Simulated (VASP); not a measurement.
# TeWO in VASP: settings compared

Aim: see how the results for TeWO move with the level of theory and the settings. Levels: r2SCAN, PBE. Tasks: single point, relaxation of cell and atoms.

All numbers are computed with VASP 6.6.1; they aren't measurements. Logs are shortened: lines on timing, memory, paths and dates and some standing lists are left out, and cuts for length are marked.

## 1. The cell of the first run

The cell holds a slab with vacuum, 3 atoms: a = 3.173 Å, b = 3.173 Å, c = 30.645 Å, α = 90.00°, β = 90.00°, γ = 120.00°.

## 2. Single point, r2SCAN

Contents of POSCAR:

```
TeWO
1.0
    3.1729583639      0.0000000000      0.0000000000
   -1.5864791819      2.7478625483      0.0000000000
    0.0000000000      0.0000000000     30.6454919224
W O Te
1 1 1
Direct
    0.3333333333      0.6666666667      0.3033886538
    0.6666666667      0.3333333333      0.3381098199
    0.6666666667      0.3333333333      0.2395446523
```

Contents of INCAR.step1:

```
PREC = Accurate ; ENCUT = 520
ISMEAR = 0 ; SIGMA = 0.01
LREAL = False ; LASPH = True
NELM = 100 ; LDIPOL = True
IDIPOL = 3 ; DIPOL = 0.5 0.5 0.294
NBANDS = 20 ; GGA = PE
ALGO = Normal ; EDIFF = 1E-4
LWAVE = True ; LCHARG = False
```

Contents of INCAR.step2:

```
PREC = Accurate ; ENCUT = 520
EDIFF = 1E-7 ; ISMEAR = 0
SIGMA = 0.01 ; LREAL = False
LASPH = True ; NELM = 100
ALGO = Normal ; ISIF = 2
LWAVE = False ; LCHARG = False
LDIPOL = True ; IDIPOL = 3
DIPOL = 0.5 0.5 0.294 ; METAGGA = R2SCAN
LMIXTAU = True ; NBANDS = 20
ISTART = 1
```

Contents of KPOINTS:

```
regular mesh
0
Gamma
  12 12 1
```

Potentials or basis: VASP PAW PBE potentials, release 64 (W_sv, O, Te).

Started as:

```sh
cat potpaw_PBE.64/W_sv/POTCAR potpaw_PBE.64/O/POTCAR potpaw_PBE.64/Te/POTCAR > POTCAR
cp INCAR.step1 INCAR
mpirun -np 1 vasp_std > vasp.out
cp INCAR.step2 INCAR
mpirun -np 1 vasp_std > vasp.out
```

OUTCAR:

```text
PREC = Accurate
   ENCUT = 520
   EDIFF = 1E-7
   ISMEAR = 0
   LREAL = False
   LASPH = True
   NELM = 100
   ISIF = 2
   METAGGA = R2SCAN
   ISTART = 1

 ion  position               nearest neighbor table
   1  0.333  0.667  0.303-   2 2.12   2 2.12   2 2.12   3 2.68   3 2.68   3 2.68
   2  0.667  0.333  0.338-   1 2.12   1 2.12   1 2.12
   3  0.667  0.333  0.240-   1 2.68   1 2.68   1 2.68

  LATTYP: Found a hexagonal cell.
 ALAT       =     3.1729583639
 C/A-ratio  =     9.6583340869

  Lattice vectors:

 A1 = (   3.1729583639,   0.0000000000,   0.0000000000)
 A2 = (  -1.5864791819,   2.7478625483,   0.0000000000)
 A3 = (   0.0000000000,   0.0000000000,  30.6454919224)

Analysis of symmetry for initial positions (statically):
=====================================================================
 Subroutine PRICEL returns:
 Original cell was already a primitive cell.

 Routine SETGRP: Setting up the symmetry group for a
 hexagonal supercell.

 Subroutine GETGRP returns: Found  6 space group operations
 (whereof  6 operations were pure point group operations)
 out of a pool of 24 trial point group operations.

The static configuration has the point symmetry C_3v.

Analysis of symmetry for dynamics (positions and initial velocities):
=====================================================================
 Subroutine PRICEL returns:
 Original cell was already a primitive cell.

 Routine SETGRP: Setting up the symmetry group for a
 hexagonal supercell.

 Subroutine GETGRP returns: Found  6 space group operations
 (whereof  6 operations were pure point group operations)
 out of a pool of 24 trial point group operations.

The dynamic configuration has the point symmetry C_3v.

 Subroutine INISYM returns: Found  6 space group operations
 (whereof  6 operations are pure point group operations),
 and found     1 'primitive' translations

----------------------------------------------------------------------------------------

                                     Primitive cell

  volume of cell :     267.1936

  direct lattice vectors                    reciprocal lattice vectors
     3.172958364  0.000000000  0.000000000     0.315163291  0.181959611  0.000000000
    -1.586479182  2.747862548  0.000000000     0.000000000  0.363919222  0.000000000
     0.000000000  0.000000000 30.645491922     0.000000000  0.000000000  0.032631227

  length of vectors
     3.172958364  3.172958364 30.645491922     0.363919222  0.363919222  0.032631227

  position of ions in fractional coordinates (direct lattice)
     0.333333333  0.666666667  0.303388654
     0.666666667  0.333333333  0.338109820
     0.666666667  0.333333333  0.239544652

  ion indices of the primitive-cell ions
   primitive index   ion index
                 1           1
                 2           2
                 3           3

----------------------------------------------------------------------------------------

 KPOINTS: regular mesh

Automatic generation of k-mesh.
 Grid dimensions read from file:
 generate k-points for:   12   12    1

 Generating k-lattice:

  Cartesian coordinates                     Fractional coordinates (reciprocal lattice)
     0.026263608  0.015163301  0.000000000     0.083333333  0.000000000  0.000000000
     0.000000000  0.030326602  0.000000000     0.000000000  0.083333333  0.000000000
     0.000000000  0.000000000  0.032631227     0.000000000  0.000000000  1.000000000

  Length of vectors
     0.030326602  0.030326602  0.032631227

  Shift w.r.t. Gamma in fractional coordinates (k-lattice)
     0.000000000  0.000000000  0.000000000

 Subroutine IBZKPT returns following result:
 ===========================================

 Found     19 irreducible k-points:

 Following reciprocal coordinates:
            Coordinates               Weight
  0.000000  0.000000  0.000000      1.000000
  0.083333 -0.000000  0.000000      6.000000
  0.166667 -0.000000  0.000000      6.000000
  0.250000  0.000000  0.000000      6.000000
  0.333333 -0.000000  0.000000      6.000000
  0.416667  0.000000  0.000000      6.000000
[... 11 lines left out ...]
  0.333333  0.250000  0.000000     12.000000
  0.333333  0.333333  0.000000      2.000000
   k-points           NKPTS =     19   k-points in BZ     NKDIM =     19   number of bands    NBANDS=     20
   number of dos      NEDOS =    301   number of ions     NIONS =      3
   total plane-waves  NPLWV = 138240
   dimension x,y,z NGX =    24 NGY =   24 NGZ =  240
   dimension x,y,z NGXF=    48 NGYF=   48 NGZF=  480
   ions per type =               1   1   1
   NGX,Y,Z   is equivalent  to a cutoff of  12.57, 12.57, 13.02 a.u.
   NGXF,Y,Z  is equivalent  to a cutoff of  25.15, 25.15, 26.04 a.u.
 SYSTEM =  unknown system
   PREC   = accura    normal or accurate (medium, high low for compatibility)
   ISTART =      1    job   : 0-new  1-cont  2-samecut
   ICHARG =      0    charge: 1-file 2-atom 10-const
   ISPIN  =      1    spin polarized calculation?
   LNONCOLLINEAR =      F non collinear calculations
   LSORBIT =      F    spin-orbit coupling
   LASPH  =      T    aspherical Exc in radial PAW
   ENCUT  =  520.0 eV  38.22 Ry    6.18 a.u.   5.90  5.90 56.98*2*pi/ulx,y,z
   NELM   =    100;   NELMIN=  2; NELMDL=  0     # of ELM steps
   EDIFF  = 0.1E-06   stopping-criterion for ELM
   LREAL  =      F    real-space projection
   EDIFFG = 0.1E-05   stopping-criterion for IOM
   NSW    =      0    number of steps for IOM
   IBRION =     -1    ionic relax: 0-MD 1-quasi-New 2-CG
   NFREE  =      0    steps in history (QN), initial steepest desc. (CG)
   ISIF   =      2    stress and relaxation
   ISYM   =      2    0-nonsym 1-usesym 2-fastsym
   POTIM  = 0.5000    time-step for ionic-motion
   TEBEG  =    0.0;   TEEND  =   0.0 temperature during run
   PSTRESS=    0.0 pullay stress
   NELECT =      26.0000    total number of electrons
   NUPDOWN=      -1.0000    fix difference up-down
   EMIN   =  10.00;   EMAX   =-10.00  energy-range for DOS
   EFERMI =   0.00;   METHOD = LEGACY
   ISMEAR =     0;   SIGMA  =   0.01  broadening in eV -4-tet -1-fermi 0-gaus
   EFERMI_NEDOS =   21; number of points for ismear=-14 and -15
   IALGO  =     38    algorithm
   IMIX   =      4    mixing-type and parameters
     AMIX     =   0.40;   BMIX     =  1.00
     AMIX_MAG =   1.60;   BMIX_MAG =  1.00
  volume/ion in A,a.u.               =      89.06       601.04
  Fermi-wavevector in a.u.,A,eV,Ry     =   0.752992  1.422949  7.714471  0.566998
  Thomas-Fermi vector in A             =   1.850330
   LORBIT       =      0    0 simple, 1 ext, 2 COOP (PROOUT), +10 PAW based schemes
   METAGGA = R2SCAN    functional components
   LHFCALC =     F    Hartree Fock is set to
   AEXX    =    0.0000 exact exchange contribution
   IVDW    =     0    specifies the selected vdW correction
   LEPSILON=     F    determine dielectric tensor
   LRPA    =     F    only Hartree local field effects (RPA)
 non-spin polarized calculation
 Gauss-broadening in eV      SIGMA  =   0.01
  energy-cutoff  :      520.00
  volume of cell :      267.19
 maximum number of plane-waves:      7230
 NGX is ok and might be reduce to    24
   NGX = 11   NGY = 11   NGZ =113

 number of electron      25.9999997 magnetization

 dipolmoment           0.000000      0.000000      0.125132 electrons x Angstroem

 Free energy of the ion-electron system (eV)
  ---------------------------------------------------
  ext. energy  EPLUGINS =         0.00000000
  ---------------------------------------------------
  free energy    TOTEN  =       -84.55280905 eV

  energy without entropy =      -84.55280905  energy(sigma->0) =      -84.55280905

 E-fermi :  -2.0837     XC(G=0):  -2.5401

 val. band max:       -2.1602478183   @ k =   0.0000   0.0000   0.0000
 cond. band min:      -1.3039315597   @ k =   0.4167   0.0000   0.0000
 fundamental gap:      0.8563162586
 Fermi energy:        -2.0836547632

 k-point     1 :       0.0000    0.0000    0.0000
  band No.  band energies     occupation
      1     -79.2067      2.00000
      2     -42.8737      2.00000
      3     -42.5384      2.00000
      4     -42.5384      2.00000
      5     -22.7469      2.00000
      6     -17.5936      2.00000
[... 12 lines left out ...]
     19       2.0603      0.00000
     20       2.0603      0.00000

 k-point     2 :       0.0833   -0.0000    0.0000
  band No.  band energies     occupation
      1     -79.2054      2.00000
      2     -42.8689      2.00000
      3     -42.5642      2.00000
      4     -42.5441      2.00000
      5     -22.7125      2.00000
      6     -17.4720      2.00000
[... 12 lines left out ...]
     19       1.9030      0.00000
     20       2.1371      0.00000

 k-point     3 :       0.1667   -0.0000    0.0000
  band No.  band energies     occupation
      1     -79.2018      2.00000
      2     -42.8558      2.00000
      3     -42.6340      2.00000
      4     -42.5596      2.00000
      5     -22.6238      2.00000
      6     -17.1065      2.00000
[... 12 lines left out ...]
     19       2.0994      0.00000
     20       2.6611      0.00000

 k-point     4 :       0.2500    0.0000    0.0000
  band No.  band energies     occupation
      1     -79.1969      2.00000
      2     -42.8380      2.00000
      3     -42.7279      2.00000
      4     -42.5806      2.00000
      5     -22.5147      2.00000
      6     -16.5029      2.00000
[... 12 lines left out ...]
     19       2.7911      0.00000
     20       3.3882      0.00000

 k-point     5 :       0.3333   -0.0000    0.0000
  band No.  band energies     occupation
      1     -79.1920      2.00000
      2     -42.8294      2.00000
      3     -42.8110      2.00000
      4     -42.6016      2.00000
      5     -22.4193      2.00000
      6     -15.6994      2.00000
[... 12 lines left out ...]
     19       3.7470      0.00000
     20       4.2013      0.00000

 k-point     6 :       0.4167    0.0000    0.0000
  band No.  band energies     occupation
      1     -79.1884      2.00000
      2     -42.8892      2.00000
      3     -42.8048      2.00000
      4     -42.6169      2.00000
      5     -22.3578      2.00000
      6     -14.8416      2.00000
[... 12 lines left out ...]
     19       3.8028      0.00000
     20       4.7773      0.00000

 k-point     7 :       0.5000    0.0000    0.0000
  band No.  band energies     occupation
      1     -79.1871      2.00000
      2     -42.9132      2.00000
      3     -42.8001      2.00000
      4     -42.6225      2.00000
      5     -22.3370      2.00000
      6     -14.3928      2.00000
[... 12 lines left out ...]
     19       4.1291      0.00000
     20       5.3381      0.00000
[... 162 lines left out ...]
 k-point    15 :       0.3333    0.1667    0.0000
  band No.  band energies     occupation
      1     -79.1871      2.00000
      2     -42.8671      2.00000
      3     -42.8001      2.00000
      4     -42.6708      2.00000
      5     -22.3302      2.00000
      6     -14.5495      2.00000
[... 12 lines left out ...]
     19       4.6490      0.00000
     20       5.4271      0.00000

 k-point    16 :       0.4167    0.1667    0.0000
  band No.  band energies     occupation
      1     -79.1860      2.00000
      2     -42.8830      2.00000
      3     -42.7960      2.00000
      4     -42.6808      2.00000
      5     -22.3119      2.00000
      6     -14.1367      2.00000
[... 12 lines left out ...]
     19       5.8460      0.00000
     20       6.1305      0.00000

 k-point    17 :       0.2500    0.2500    0.0000
  band No.  band energies     occupation
      1     -79.1871      2.00000
      2     -42.8455      2.00000
      3     -42.7999      2.00000
      4     -42.6932      2.00000
      5     -22.3280      2.00000
      6     -14.5962      2.00000
[... 12 lines left out ...]
     19       4.4509      0.00000
     20       5.2972      0.00000

 k-point    18 :       0.3333    0.2500    0.0000
  band No.  band energies     occupation
      1     -79.1853      2.00000
      2     -42.8503      2.00000
      3     -42.7937      2.00000
      4     -42.7297      2.00000
      5     -22.2976      2.00000
      6     -13.9909      2.00000
[... 12 lines left out ...]
     19       5.5604      0.00000
     20       6.3835      0.00000

 k-point    19 :       0.3333    0.3333    0.0000
  band No.  band energies     occupation
      1     -79.1846      2.00000
      2     -42.8259      2.00000
      3     -42.7914      2.00000
      4     -42.7695      2.00000
      5     -22.2856      2.00000
      6     -13.7587      2.00000
[... 12 lines left out ...]
     19       5.5889      0.00000
     20       7.3998      0.00000

------------------------ aborting loop because EDIFF is reached ----------------------------------------

 vacuum level on the upper side and lower side of the slab       (xc-potential included)         1.279        -1.275

  FORCE on cell =-STRESS in cart. coord.  units (eV):
  Direction    XX          YY          ZZ          XY          YZ          ZX
  --------------------------------------------------------------------------------------
  -------------------------------------------------------------------------------------
  Total        0.2979069      0.2979069      0.1732508      0.0000000     -0.0000000      0.0000000
  in kB        1.7863446      1.7863446      1.0388666      0.0000000     -0.0000000      0.0000000
  external PRESSURE =       1.5371853 kB  Pullay stress =       0.0000000 kB

 VOLUME and BASIS-vectors are now :
 -----------------------------------------------------------------------------
  energy-cutoff  :      520.00
  volume of cell :      267.19
      direct lattice vectors                 reciprocal lattice vectors
     3.172958364  0.000000000  0.000000000     0.315163291  0.181959611  0.000000000
    -1.586479182  2.747862548  0.000000000     0.000000000  0.363919222  0.000000000
     0.000000000  0.000000000 30.645491922     0.000000000  0.000000000  0.032631227

 POSITION                                       TOTAL-FORCE (eV/Angst)
 -----------------------------------------------------------------------------------
     -0.00000      1.83191      9.29749        -0.000000      0.000000     -0.097260
      1.58648      0.91595     10.36154         0.000000     -0.000000      0.128513
      1.58648      0.91595      7.34096         0.000000      0.000000     -0.031253
 -----------------------------------------------------------------------------------
    total drift:                                0.000000     -0.000000     -0.005345

  FREE ENERGIE OF THE ION-ELECTRON SYSTEM (eV)
  ---------------------------------------------------
  free  energy   TOTEN  =       -84.5528090479 eV

  energy  without entropy=      -84.5528090479  energy(sigma->0) =      -84.55280905

 vacuum level on the upper side and lower side of the slab         3.879         1.283
```

Run time: 4.8 min. Hardware: 1 thread of Intel Xeon 6975P-C (Granite Rapids), shared host; peak memory 0.45 GiB.

Results:

```yaml
Free_energy: -84.5528 eV
Largest_force: 0.129 eV/Å
Band_gap_on_the_k_mesh: 0.86 eV (least direct gap 1.86 eV)
```

Forces on the atoms (eV/Å):
```
W    0.000  0.000 -0.097
O    0.000  0.000  0.129
Te   0.000  0.000 -0.031
```

Caveat: the PAW data sets were made with another functional, which shifts forces and pressure a little; spin-orbit coupling is left out, which moves the levels of the heavy elements.

## 3. Relaxation of cell and atoms, PBE

This run uses another cell than the first one.

Contents of INCAR:

```
PREC = Accurate
ENCUT = 600
EDIFF = 1E-6
ISMEAR = -1
SIGMA = 0.02
LREAL = F
LASPH = T
NELM = 60
ALGO = Normal
ISIF = 3
LWAVE = F
LCHARG = F
LDIPOL = T
IDIPOL = 3
DIPOL = 0.5 0.5 0.500
GGA = PE
IBRION = 2
NSW = 80
EDIFFG = -0.005
```

Contents of KPOINTS:

```
Automatic mesh
0
Gamma
  12 12 1
```

Contents of POSCAR:

```
TeWO
1.0
    3.5055543300      0.0000000000      0.0000000000
   -1.7527771650      3.0358991041      0.0000000000
    0.0000000000      0.0000000000     18.0000000000
W O Te
1 1 1
Direct
    0.3333333333      0.6666666667      0.5000000000
    0.6666666667      0.3333333333      0.5950762767
    0.6666666667      0.3333333333      0.4049237233
```

Potentials or basis: VASP PAW PBE potentials, release 64 (W_sv, O, Te).

Started as:

```sh
cat potpaw_PBE.64/W_sv/POTCAR potpaw_PBE.64/O/POTCAR potpaw_PBE.64/Te/POTCAR > POTCAR
mpirun -np 1 vasp_std > vasp.out
```

Wall time 36 min (1 thread of Intel Xeon 6975P-C (Granite Rapids), shared host); peak memory 0.45 GiB.

Results (log left out):

* Free energy: -22.8925 eV
* Relaxed cell: a = 3.190 Å, b = 3.190 Å, c = 14.875 Å, α = 90.00°, β = 90.00°, γ = 120.00°
* Space group after relaxing (to 0.1 Å): P3m1 (No. 156)
* Energy gained by relaxing: 1045.4 meV/atom
* Ionic steps: 72
* Band gap on the k mesh: 0.71 eV (least direct gap 1.65 eV)

Forces in eV/Å, atoms in the order of the input:
```
W    0.000  0.000 -0.003
O    0.000  0.000  0.002
Te   0.000  0.000  0.001
```

The path:
| step | energy change (eV) | largest force (eV/Å) | pressure (GPa) | volume (Å³) |
| --- | --- | --- | --- | --- |
| 1 | 0.0000 | 6.2880 | -5.04 | 191.57 |
| 3 | -3.0160 | 2.0524 | 2.27 | 143.88 |
| 5 | -3.1256 | 0.3754 | 0.00 | 146.95 |
| 7 | -3.1257 | 0.3655 | 0.08 | 146.80 |
| 9 | -3.1319 | 0.0550 | -0.23 | 147.10 |
| 11 | -3.1326 | 0.0428 | 0.01 | 146.46 |
| 13 | -3.1325 | 0.0497 | 0.11 | 146.17 |
| 15 | -3.1326 | 0.0418 | 0.03 | 146.41 |
| 17 | -3.1327 | 0.0108 | 0.00 | 146.44 |
| 19 | -3.1327 | 0.0035 | -0.01 | 146.44 |
| 21 | -3.1327 | 0.0051 | -0.01 | 146.44 |
| 23 | -3.1327 | 0.0193 | 0.00 | 146.33 |
| 25 | -3.1327 | 0.0320 | 0.02 | 146.23 |
| 27 | -3.1327 | 0.0213 | 0.01 | 146.31 |
| 29 | -3.1327 | 0.0189 | 0.00 | 146.28 |
| 31 | -3.1327 | 0.0058 | -0.05 | 146.17 |
| 33 | -3.1328 | 0.0101 | -0.08 | 146.07 |
| 35 | -3.1328 | 0.0029 | -0.05 | 146.14 |
| 37 | -3.1328 | 0.0011 | -0.05 | 146.05 |
| 39 | -3.1329 | 0.0194 | -0.02 | 145.61 |
| 41 | -3.1331 | 0.0963 | 0.09 | 143.87 |
| 43 | -3.1331 | 0.0725 | 0.05 | 144.33 |
| 45 | -3.1332 | 0.0766 | 0.06 | 143.86 |
| 47 | -3.1335 | 0.0892 | 0.09 | 141.99 |
| 49 | -3.1340 | 0.0936 | 0.12 | 139.07 |
| 51 | -3.1350 | 0.0802 | -0.10 | 135.07 |
| 53 | -3.1349 | 0.0567 | -0.06 | 135.85 |
| 55 | -3.1356 | 0.0357 | 0.01 | 133.63 |
| 57 | -3.1357 | 0.0491 | 0.04 | 132.91 |
| 59 | -3.1358 | 0.0357 | 0.00 | 132.32 |
| 61 | -3.1359 | 0.0286 | -0.01 | 132.06 |
| 63 | -3.1359 | 0.0278 | -0.02 | 131.97 |
| 65 | -3.1360 | 0.0118 | -0.02 | 131.53 |
| 67 | -3.1361 | 0.0161 | -0.03 | 131.20 |
| 69 | -3.1360 | 0.0228 | -0.02 | 131.03 |
| 71 | -3.1360 | 0.0182 | -0.02 | 131.18 |
| 72 | -3.1361 | 0.0029 | 0.00 | 131.11 |

Final structure:
```xyz
3
Lattice="3.1903 0.0000 0.0000 -1.5951 2.7628 0.0000 0.0000 0.0000 14.8753" Properties=species:S:1:pos:R:3 pbc="T T T"
W     0.0000    1.8419    7.7368
O     1.5951    0.9209    8.8135
Te    1.5951    0.9209    5.7626
```

Levels at points of the mesh, in eV from the valence-band top:
```
           k point  band 9  band 10  band 11  band 12  band 13  band 14  band 15  band 16  band 17
(0.00, 0.00, 0.00)   -5.36    -4.36    -1.15    -1.15     0.00     2.12     2.12     2.33     3.60
(0.50, 0.00, 0.00)   -5.08    -4.85    -3.12    -1.49    -1.19     0.73     2.11     2.57     3.75
```

Caveat: the volume moved by over 15 % at a fixed basis, so the end points are rough; spin-orbit coupling is left out, which moves the levels of the heavy elements.

A closer look at the VASP input:

There is a fault in the input of one of the VASP runs behind these results (TeWO, PBE, 12×12×1 mesh). ISIF = 3 relaxes the whole cell, including the vector across the vacuum. That length has no physical value to relax to, so the relaxed volume means nothing, and if the vacuum shrinks the periodic images begin to interact. Only the in-plane vectors should relax.

So the calculation was run again with this line in the INCAR, all else as before:

```
LATTICE_CONSTRAINTS = .TRUE. .TRUE. .FALSE.
```

|  | first run | second run |
| --- | --- | --- |
| length of the vector across the vacuum (Å) | 14.875 | 18.000 |
| relaxed length of the first cell vector (Å) | 3.190 | 3.190 |
| relaxed length of the second cell vector (Å) | 3.190 | 3.190 |
| gap on the k mesh (eV) | 0.71 | 0.71 |

The first run's third vector and volume are artefacts of the relaxation. The in-plane vectors agree to 0.002 Å, so those stand.

Both runs used VASP 6.6.1, the later one in a build with local bug fixes that don't change this comparison. The second took 6.1 min on one core of an Intel Xeon 6975P-C, on a shared host.
